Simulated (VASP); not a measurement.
Crystal: Sm3O.

```
Sm O
1.0
    -2.50435    2.50435    4.88016
     2.50435   -2.50435    4.88016
     2.50435    2.50435   -4.88016
Sm O
3 1
Direct
  0.75000 0.25000 0.50000
  0.25000 0.75000 0.50000
  0.50000 0.50000 0.00000
  0.00000 0.00000 0.00000
```

The cell was generated, and may not be a known phase.

| Quantity | Value |
| --- | --- |
| Program | VASP 6.6.1 |
| Task | relaxation of cell and atoms |
| Functional | PBE |
| Potentials or basis | VASP PAW PBE potentials, release 64 (Sm_3, O), 4f in core |
| Cutoff | 600 eV |
| k mesh | 6 × 6 × 6 |
| Occupations | gaussian, width 0.1 eV |
| Spin | no spin polarisation |

At the start: pressure -5.5 GPa; volume 30.61 Å³/atom.

Problem. How do energy, volume and symmetry change on relaxing?

Solution. Over 13 steps the energy falls by 283.8 meV/atom and the volume is 25.96 Å³/atom (-15.2 %); space group I4/mmm (No. 139, to 0.1 Å) before and after.

The path:
| step | energy change (eV) | largest force (eV/Å) | pressure (GPa) | volume (Å³) |
| --- | --- | --- | --- | --- |
| 1 | 0.0000 | 0.0000 | -5.46 | 122.43 |
| 2 | -0.5667 | 0.0000 | -2.22 | 104.77 |
| 3 | -0.6719 | 0.0000 | 0.71 | 96.56 |
| 4 | -0.6733 | 0.0000 | 1.18 | 95.54 |
| 5 | -0.7712 | 0.0000 | 1.27 | 95.74 |
| 6 | -0.8838 | 0.0000 | 1.86 | 95.57 |
| 7 | -0.9574 | 0.0000 | 5.45 | 92.72 |
| 8 | -1.0359 | 0.0000 | 4.03 | 95.63 |
| 9 | -1.0669 | 0.0000 | 1.73 | 101.77 |
| 10 | -1.0750 | 0.0000 | 2.42 | 99.81 |
| 11 | -1.1078 | 0.0000 | 1.59 | 101.08 |
| 12 | -1.1344 | 0.0000 | 0.35 | 103.38 |
| 13 | -1.1354 | 0.0000 | 0.13 | 103.85 |

Final structure:
```
Sm O
1.0
    -2.00648    2.00648    6.44896
     2.00648   -2.00648    6.44896
     2.00648    2.00648   -6.44896
Sm O
3 1
Direct
  0.75000 0.25000 0.50000
  0.25000 0.75000 0.50000
  0.50000 0.50000 0.00000
  0.00000 0.00000 0.00000
```

Caveat: the volume moved by over 15 % at a fixed basis, so the end points are rough; the highest band isn't always empty, so the run may have too few bands; the run has no spin polarisation.

The PBE cell relaxation behind this (4 atoms in its input) took 17 min of wall time on one MPI rank of Intel Xeon Platinum 8488C (Sapphire Rapids). Command: `mpirun -np 1 vasp_std > vasp.out`. The host was shared, so the time is rough.

A second look at the settings:

There is a warning in the output of the VASP run above:

```
Your highest band is occupied at some k-points! Unless you are
performing a calculation for an insulator or semiconductor, without
unoccupied bands, you have included TOO FEW BANDS!! Please increase
the parameter NBANDS in file INCAR to ensure that the highest band
is unoccupied at all k-points. It is always recommended to include
a few unoccupied bands to accelerate the convergence of
molecular-dynamics runs (even for insulators or semiconductors),
since the presence of unoccupied bands improves wavefunction
prediction and helps to suppress 'band-crossings'.
```

With 23 bands the highest one wasn't always empty. A run without an empty band can't tell whether further states should be occupied, and if they should, its results are off.

So the calculation was run again with this line in the INCAR, all else as before:

```
NBANDS = 33
```

The warning no longer appears.

|  | first run | second run |
| --- | --- | --- |
| relaxed volume per atom (Å³) | 25.96 | 25.96 |

Here the values hardly move, which could only be known by checking.

Both runs used VASP 6.6.1, the later one in a build with local bug fixes. The second took 18 min on one core of an Intel Xeon 6975P-C, on a shared host.
